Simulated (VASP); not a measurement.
Input of a VASP 6.6.1 run:

File INCAR:

```
  PREC = Accurate
  ENCUT = 520
  EDIFF = 1E-8
  ISMEAR = 0
  SIGMA = 0.01
  LREAL = False
  LASPH = True
  NELM = 80
  ALGO = Normal
  ISIF = 2
  LWAVE = False
  LCHARG = False
  METAGGA = R2SCAN
  LMIXTAU = True
  LCALCEPS = True
```

The input KPOINTS:

```
Automatic mesh
0
Gamma
  6 6 6
```

POSCAR

```
GaAs
1.0
    0.0000000000      2.7480925426      2.7480925426
    2.7480925426      0.0000000000      2.7480925426
    2.7480925426      2.7480925426      0.0000000000
Ga As
1 1
Direct
    0.0000000000      0.0000000000      0.0000000000
    0.2500000000      0.2500000000      0.2500000000
```

Potentials or basis: VASP PAW PBE potentials, release 64 (Ga_d, As).

Run with:

```bash
$ cat potpaw_PBE.64/Ga_d/POTCAR potpaw_PBE.64/As/POTCAR > POTCAR
$ mpirun -np 1 vasp_std > vasp.out
```

**Question.** Estimate the electronic dielectric tensor (diagonal).

**Answer.** 10.02.

**Question.** Predict the Born charges (mean of the diagonal).

**Answer.** Ga +1.98; As -1.98 e.

**Question.** Estimate the band gap on the k mesh.

**Answer.** 1.58 eV (least direct gap 1.70 eV).

Electronic dielectric tensor:
```
10.02  0.00  0.00
 0.00 10.02  0.00
 0.00  0.00 10.02
```

Caveat: the cell differs from its parent crystal (strain -3.0%). A k mesh can miss the band edges.

Timing: the VASP run behind this (2 atoms in its input) took 22 min (wall time) on one MPI rank of Intel Xeon 6975P-C (Granite Rapids). The host was shared with other jobs, which can slow a run.

A closer look at the VASP input:

There is a warning in the output of the VASP run above:

```
One or more components of EFIELD_PEAD are too large for comfort. In
all probability, you are too near to the onset of Zener tunneling.
Possible SOLUTIONS:
) Choose a smaller electric field.
) Use a less dense grid of k-points.
```

The finite field is too strong for this gap and k mesh. Near the onset of Zener tunnelling the polarised state is no longer stable, and the response needn't be linear. A weaker field also needs a tight EDIFF, as the signal shrinks with it.

So the calculation was run again with this line in the INCAR, all else as before:

```
EFIELD_PEAD = 0.002 0.002 0.002
```

The warning no longer appears.

|  | first run | second run |
| --- | --- | --- |
| electronic dielectric constant, mean of the diagonal | 10.02 | 9.99 |
| largest Born charge in size, mean of the diagonal (e) | 1.98 | 2.00 |

Here the values hardly move, which could only be known by checking.

Both runs used VASP 6.6.1, the later one in a build with local bug fixes. The second took 14 min on one core of an Intel Xeon Platinum 8259CL, on a shared host.
